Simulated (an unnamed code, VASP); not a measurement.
## Se3S in VASP and in the unnamed code

```
Se S
1.0
     3.66134    0.00000    0.00000
     0.00000    3.66134    0.00000
     0.00000    0.00000    8.28673
Se S
3 1
Direct
  0.00000 0.50000 0.50000
  0.50000 0.00000 0.50000
  0.50000 0.50000 0.00000
  0.00000 0.00000 0.00000
```

Alike in both runs: task relaxation of cell and atoms; functional PBE; k mesh 12 × 12 × 6; occupations gaussian, width 0.1 eV; no spin polarisation.

```csv
,VASP,unnamed code
version,VASP 6.6.1,unnamed code
potentials or method,"VASP PAW PBE potentials, release 64 (Se, S)","scalar-relativistic, plane waves, PAW"
plane-wave cutoff (eV),600,420
valence electrons in the cell,24,54
```

VASP gave:

```
gap on the k mesh at the Fermi level, each at its own relaxed structure (eV)  : none
relaxed volume (Å³/atom)                                                      : 29.47
relaxed length of the cell vector where the two differ most in proportion (Å) : 8.864
```

Estimate the unnamed code's values.

gap on the k mesh at the Fermi level, each at its own relaxed structure (eV): none; relaxed volume (Å³/atom): 29.32; relaxed length of the cell vector where the two differ most in proportion (Å): 8.819.

A gap of «none» marks a metal or a gap that the smearing closes. VASP's potentials hold 24 valence electrons a cell and the unnamed code's 54, so a difference there can come from the potentials and not from the codes.

Noted on VASP's run: the highest band isn't always empty, so the run may have too few bands.

How long it took:

|  | VASP | unnamed code |
| --- | --- | --- |
| wall time | not given | 98 s |
| run on | 1 core | 1 thread |
| processor | Intel Xeon Platinum 8375C (Ice Lake) | Intel Xeon 6975P-C (Granite Rapids) |
| launch command | `mpirun -np 1 vasp_std > vasp.out` | `dft run input.yaml --threads 1 --pin off --max-ram 2048MiB --backend cpu --events-out ev --progress --plain --runs-dir out` |

Each run was timed once on a host shared with other jobs, which can slow it. The unnamed code's time covers its whole relaxation, of 8 steps. The unnamed code was a development build. These times show the scale of the cost.

Refining the calculation:

There is a warning in the output of the VASP run above:

```
Your highest band is occupied at some k-points! Unless you are
performing a calculation for an insulator or semiconductor, without
unoccupied bands, you have included TOO FEW BANDS!! Please increase
the parameter NBANDS in file INCAR to ensure that the highest band
is unoccupied at all k-points. It is always recommended to include
a few unoccupied bands to accelerate the convergence of
molecular-dynamics runs (even for insulators or semiconductors),
since the presence of unoccupied bands improves wavefunction
prediction and helps to suppress 'band-crossings'.
```

With 16 bands the highest one wasn't always empty. A run without an empty band can't tell whether further states should be occupied, and if they should, its results are off.

So the calculation was run again with this line in the INCAR, all else as before:

```
NBANDS = 23
```

The warning no longer appears.

|  | first run | second run |
| --- | --- | --- |
| relaxed volume per atom (Å³) | 29.47 | 29.47 |
| relaxed length of the third cell vector (Å) | 8.864 | 8.864 |

Here the values hardly move, which could only be known by checking.

Both runs used VASP 6.6.1, the later one in a build with local bug fixes.
